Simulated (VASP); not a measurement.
**HPt4: relaxation of the atoms with LDA**

HPt4, a slab with vacuum:

```
Pt H
1.0
     2.75319    0.00000    0.00000
    -1.37660    2.38433    0.00000
     0.00000    0.00000   25.74392
Pt H
4 1
Direct
  0.66667 0.33333 0.33018
  0.33333 0.66667 0.41750
  0.00000 0.00000 0.50388
  0.66667 0.33333 0.59136
  0.66667 0.33333 0.65661
```

```
Program                   : VASP 6.6.1
Task                      : relaxation of the atoms
Functional                : LDA
Potentials or basis       : VASP PAW LDA potentials, release 64 (Pt, H)
Cutoff                    : 520 eV
k mesh                    : 12 × 12 × 1
Occupations               : gaussian, width 0.1 eV
Spin                      : no spin polarisation
Dipole correction         : yes
Atoms held fixed (from 0) : [0, 1]
Further INCAR settings    : ALGO = Normal; EDIFF = 1e-06; IBRION = 2; EDIFFG = -0.03; NSW = 90
```

The energy gained by relaxing is 25.0 meV/atom and the ionic steps are 12.

The path:
```csv
step,energy change (eV),largest force on free atoms (eV/Å),pressure (GPa)
1,0.0000,1.9133,-2.72
2,-0.0933,1.1478,-2.09
3,-0.1194,0.3416,-2.40
4,-0.1193,0.3474,-2.39
5,-0.1230,0.1295,-2.39
6,-0.1234,0.1115,-2.39
7,-0.1236,0.1127,-2.45
8,-0.1237,0.0652,-2.43
9,-0.1239,0.0586,-2.46
10,-0.1244,0.0394,-2.55
11,-0.1248,0.0393,-2.72
12,-0.1248,0.0292,-2.73
```

Final structure:
```cif
data_structure
_symmetry_space_group_name_H-M 'P 1'
_symmetry_Int_Tables_number 1
_cell_length_a 2.7532
_cell_length_b 2.7532
_cell_length_c 25.7439
_cell_angle_alpha 90.000
_cell_angle_beta 90.000
_cell_angle_gamma 120.000
_cell_volume 169.00
loop_
_atom_site_label
_atom_site_type_symbol
_atom_site_fract_x
_atom_site_fract_y
_atom_site_fract_z
_atom_site_occupancy
Pt1 Pt 0.66667 0.33333 0.33018 1
Pt2 Pt 0.33333 0.66667 0.41750 1
Pt3 Pt 0.00000 0.00000 0.50540 1
Pt4 Pt 0.66667 0.33333 0.59498 1
H1 H 0.66667 0.33333 0.65538 1
```

Levels at points of the mesh, in eV from the Fermi level:
| k point | band 16 | band 17 | band 18 | band 19 | band 20 | band 21 | band 22 | band 23 | band 24 |
| --- | --- | --- | --- | --- | --- | --- | --- | --- | --- |
| (0.00, 0.00, 0.00) | -2.26 | -1.64 | -1.64 | -1.41 | -1.41 | -0.74 | -0.74 | -0.06 | -0.06 |
| (0.50, 0.00, 0.00) | -0.18 | 0.14 | 0.27 | 0.38 | 0.46 | 0.63 | 1.80 | 2.39 | 3.00 |

Wall time 5.2 min on 1 thread of Intel(R) Xeon(R) 6975P-C (Granite Rapids), on a shared host, peak memory 0.25 GiB.

Caveat: the highest band isn't always empty, so the run may have too few bands; spin-orbit coupling is left out, which moves the levels of the heavy elements.

Follow-up:

There is a warning in the output of the VASP run above:

```
Your highest band is occupied at some k-points! Unless you are
performing a calculation for an insulator or semiconductor, without
unoccupied bands, you have included TOO FEW BANDS!! Please increase
the parameter NBANDS in file INCAR to ensure that the highest band
is unoccupied at all k-points. It is always recommended to include
a few unoccupied bands to accelerate the convergence of
molecular-dynamics runs (even for insulators or semiconductors),
since the presence of unoccupied bands improves wavefunction
prediction and helps to suppress 'band-crossings'.
```

With 24 bands the highest one wasn't always empty. A run without an empty band can't tell whether further states should be occupied, and if they should, its results are off.

The run was repeated with this line in the INCAR, and nothing else changed:

```
NBANDS = 34
```

The warning no longer appears.

|  | first run | second run |
| --- | --- | --- |
| pressure (GPa) | -2.73 | -2.77 |

Here the values hardly move, which could only be known by checking.

Both runs used VASP 6.6.1, the later one in a build with local bug fixes. The second took 11 min on one core of an Intel Xeon Platinum 8375C, on a shared host.

The run was launched with:

```sh
cat potpaw_LDA.64/Pt/POTCAR potpaw_LDA.64/H/POTCAR > POTCAR
mpirun -np 1 vasp_std > vasp.out
```
